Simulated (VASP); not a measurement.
Runs of VASP 6.6.1 on Al2GaP2. The structure is that of space group P4mm (No. 99), or close to it. The cells are those of the table. 

```tsv
task	cell	k mesh	cutoff (eV)	gap on the mesh (eV)	pressure (GPa)	relaxed volume (Å³/atom)	largest force (eV/Å)
relaxation of cell and atoms	relaxed from a = 3.384, b = 3.384, c = 8.734 Å, 5 atoms	12 × 12 × 4	600	-	0.0	19.99	-
single point	a = 3.868, b = 3.868, c = 6.780 Å, 5 atoms	4 × 4 × 4	520	none	(a)	-	15.31
relaxation of cell and atoms	relaxed from a = 3.367, b = 3.367, c = 8.810 Å, 5 atoms	6 × 6 × 2	600	-	0.0	19.99	0.04
single point	a = 3.373, b = 3.373, c = 8.785 Å, 5 atoms	12 × 12 × 4	520	none	0.0	-	0.01
single point	a = 3.367, b = 3.367, c = 8.810 Å, 5 atoms	4 × 4 × 4	520	none	0.0	-	0.01
single point	a = 3.384, b = 3.384, c = 8.734 Å, 5 atoms	6 × 6 × 2	520	none	0.0	-	0.01
relaxation of cell and atoms	relaxed from a = 3.868, b = 3.868, c = 6.780 Å, 5 atoms	4 × 4 × 4	600	-	0.0	19.97	-
```

Alike in all rows: level PBE; potentials or basis VASP PAW PBE potentials, release 64 (Al, Ga_d, P); no spin polarisation; smearing gaussian 0.1 eV.

Q: Estimate the missing entries.

A: (a) 14.8.

Caveats: some runs use coarse meshes; the bands computed are all filled at some k points, so no gap is given (some runs); forces of over 1 eV/Å act on the atoms, so gaps and moduli don't describe the material at rest (some runs).

A k mesh can miss the band edges, and the runs leave out spin-orbit coupling on Ga.

A gap of «none» marks levels without a gap at the run's occupations.

Wall time of the runs with 5 atoms in the input: PBE single point (4 runs), 15 to 91 s each; PBE cell relaxation (3 runs), 1.9 to 6.6 min each. They ran on one MPI rank of Intel Xeon 6975P-C (Granite Rapids). Launch command: `mpirun -np 1 vasp_std > vasp.out`. The times give a sense of scale, and aren't a controlled comparison. The hosts were shared with other jobs.

Follow-up:

There is a warning in the output of some of the VASP runs behind these results:

```
Your highest band is occupied at some k-points! Unless you are
performing a calculation for an insulator or semiconductor, without
unoccupied bands, you have included TOO FEW BANDS!! Please increase
the parameter NBANDS in file INCAR to ensure that the highest band
is unoccupied at all k-points. It is always recommended to include
a few unoccupied bands to accelerate the convergence of
molecular-dynamics runs (even for insulators or semiconductors),
since the presence of unoccupied bands improves wavefunction
prediction and helps to suppress 'band-crossings'.
```

With so few bands the highest one wasn't always empty. A run without an empty band can't tell whether further states should be occupied, and if they should, its results are off.

Each run in the table below was done again with the change shown and all else as before. The warning no longer appears. No other runs are compared here.

| run | change | quantity | first run | second run |
| --- | --- | --- | --- | --- |
| Al2GaP2, PBE, 4×4×4 mesh | NBANDS default → 26 | relaxed volume per atom (Å³) | 19.97 | 19.96 |
| Al2GaP2, PBE, 12×12×4 mesh | NBANDS default → 26 | relaxed volume per atom (Å³) | 19.99 | 19.99 |
| Al2GaP2, PBE, 6×6×2 mesh | NBANDS default → 26 | relaxed volume per atom (Å³) | 19.99 | 19.99 |

The values in the table hardly move, which could only be known by checking.

All runs used VASP 6.6.1, the later ones in a build with local bug fixes. The second runs took 113 s to 8.7 min each on one core of an Intel Xeon, on a shared host.
